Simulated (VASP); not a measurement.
# WSe2: quasiparticle gap under strain, part 4 of 5

How does the quasiparticle gap of WSe2 follow strain, and does the starting functional get the slope right? The cell has space group P6_3/mmc. The start is a cell from a database of measured crystal structures.

VASP 6.6.1, plane waves and PAW; the level of theory is named at each step.

So far, quasiparticle gap on the mesh (eV): step 5 (G0W0) 1.39. Also gap on the k-mesh (eV): step 4 (empty bands) 0.963; step 6 (ground state of a strained cell, scale 0.94) 0.916.

The database entry behind the starting cell differs from later determinations by our own check (a about 0.2 % long), so it need not match the best structure at ambient conditions.

**8. G0W0, scale 0.94**

This step: G0W0 on PBE, no spin polarisation; plane waves and PAW (W_sv_GW, Se_GW) (VASP 6.6.1).

G0W0 on the strained cell, with unchanged settings.

Contents of INCAR:

```
SYSTEM = WSe2
PREC = Accurate
ENCUT = 340
ISMEAR = 0
SIGMA = 0.01
LREAL = .FALSE.
GGA = PE
NBANDS = 368
LASPH = .TRUE.
ALGO = EVGW0
NELMGW = 1
ENCUTGW = 120
NOMEGA = 48
PRECFOCK = Fast
NBANDSGW = 40
LWAVE = .FALSE.
LCHARG = .FALSE.
```

Contents of POSCAR:

```
WSe2
1.0
    3.2228382977      0.0000000000      0.0000000000
   -1.6114191488      2.7910598381      0.0000000000
    0.0000000000      0.0000000000     12.7052318300
W Se
2 4
Direct
    0.3333333333      0.6666666667      0.2500000000
    0.6666666667      0.3333333333      0.7500000000
    0.3333333333      0.6666666667      0.6204631598
    0.6666666667      0.3333333333      0.1204631598
    0.3333333333      0.6666666667      0.8795368402
    0.6666666667      0.3333333333      0.3795368402
```

Contents of KPOINTS:

```
Automatic mesh
0
Gamma
6 6 1
0 0 0
```

The projector-augmented-wave data sets are W_sv_GW and Se_GW (PBE family, release 64).

On the command line:

```console
> mpirun -np 8 vasp_std
```

Output:

```text
[banner, memory and clock lines left out]
running    8 mpi-ranks, on    1 nodes
[...]
[... a notice as in an earlier step ...]

 [... a notice as in an earlier step ...]

 LDA part: xc-table for (Slater+PW92), standard interpolation
 found WAVECAR, reading the header
 POSCAR, INCAR and KPOINTS ok, starting setup
[...]
reading WAVECAR
 the WAVECAR file was read successfully
 initial charge from wavefunction
 available memory per node:     69.01 GB, setting MAXMEM to     70666

 The Fermi energy was updated, please check that it is located mid-gap
 values below the HOMO (VB) or above the LUMO (CB) will cause erroneous energies
 E-fermi :   7.8264

 calculate exact exchange contribution
 the WAVEDER file was read successfully
 [... a notice as in an earlier step ...]

energies w=
    0.000    0.000    1.091    0.000    2.178    0.000    3.256    0.000
    4.322    0.000    5.373    0.000    6.407    0.000    7.423    0.000
    8.421    0.000    9.400    0.000   10.362    0.000   11.308    0.000
[...]
total number of BLAS operations       2068.10 Gflops
NQ=   3    0.3333   -0.0000    0.0000,
|.........|.........|.........|.........|.........|.........|.........|.........
 performed       3892000 updates of chi_q(r,r)
 total number of BLAS operations       3518.71 Gflops
NQ=   4    0.5000    0.0000    0.0000,
|.........|.........|.........|.........|.........|.........|.........|.........
 performed       5032000 updates of chi_q(r,r)
 total number of BLAS operations       4586.08 Gflops
NQ=   5    0.1667    0.1667    0.0000,
|.........|.........|.........|.........|.........|.........|.........|.........
 performed       6555000 updates of chi_q(r,r)
 total number of BLAS operations       5986.66 Gflops
NQ=   6    0.3333    0.1667    0.0000,
|.........|.........|.........|.........|.........|.........|.........|.........
 performed       8255000 updates of chi_q(r,r)
 total number of BLAS operations       7614.86 Gflops
NQ=   7    0.3333    0.3333    0.0000,
|.........|.........|.........|.........|.........|.........|.........|.........
 performed       9248000 updates of chi_q(r,r)
 total number of BLAS operations       8528.26 Gflops
 resolving degeneracies of screened two electron integrals

 calculate QP shifts <psi_nk| G(iteration)W_0 |psi_nk>: iteration 1
 entering main loop
```

Wall time 3.9 min (8 MPI ranks of Intel Xeon Platinum 8259CL at 2.50GHz (Skylake/Cascade Lake), shared host); peak memory 2.5 GiB; 25 min of CPU time.

Parts of OUTCAR (step 8):

```text
 QP shifts <psi_nk| G(iteration)W_0 |psi_nk>: iteration 1
 for sc-GW calculations column KS-energies equals QP-energies in previous step
 and V_xc(KS)=  KS-energies - (<T + V_ion + V_H > + <T+V_H+V_ion>^1  + <V_x>^1)
 k-point   1 :       0.0000    0.0000    0.0000
  band No.  KS-energies  QP-energies   sigma(KS)   V_xc(KS)     V^pw_x(r,r')   Z            occupation Imag(sigma)
    ...
     23       5.7741       5.4809     -15.3023     -14.9260     -16.5278       0.7791       2.0000       0.2394
     24       6.0300       5.7371     -14.1732     -13.7956     -15.2092       0.7759       2.0000       0.2386
     25       6.2938       5.7459     -13.4831     -12.7869     -15.0865       0.7869       2.0000       0.2635
     26       7.3687       7.2161     -15.0848     -14.8885     -15.5327       0.7773       2.0000       0.1482
     27      10.1519      10.5516     -13.6246     -14.1351      -9.7940       0.7829       0.0000      -0.3206
     28      10.1519      10.5516     -13.6246     -14.1351      -9.7940       0.7829       0.0000      -0.3206
     29      10.2059      10.5956     -13.5274     -14.0251      -9.6637       0.7830       0.0000      -0.3246
     30      10.2059      10.5956     -13.5274     -14.0251      -9.6637       0.7830       0.0000      -0.3246
    ...

[... 2 parts as in an earlier step ...]

[... 1 further part left out ...]
[key lines of the parts left out:]
E-fermi :   7.8264
```

The gap is now 1.330 eV, -57 meV against the unstrained cell. Spin-orbit coupling is left out. VASP warns that the automatic setting of its frequency mesh failed and advises more k points, so the value is in doubt.

(Continued.)

[Lines on the potential files, build, host, timing and source positions are cut from VASP's logs without a mark.]

[Logs are printed without paths, hosts, clocks, repeated set-up lines and the standing remarks that a program may print on its own settings, such as how far it seeks lower states.]

[Hosts, paths, dates, database ids (printed as entryN), source tags and the programs' standing remarks are cut or masked in the printed files.]

[Pressures printed for these runs are not shown converged in the cutoff: they can be off by several GPa and have the wrong sign.]

[In band tables of VASP the shares of atoms and orbitals are scaled to a sum of 1 inside the atoms' spheres.]
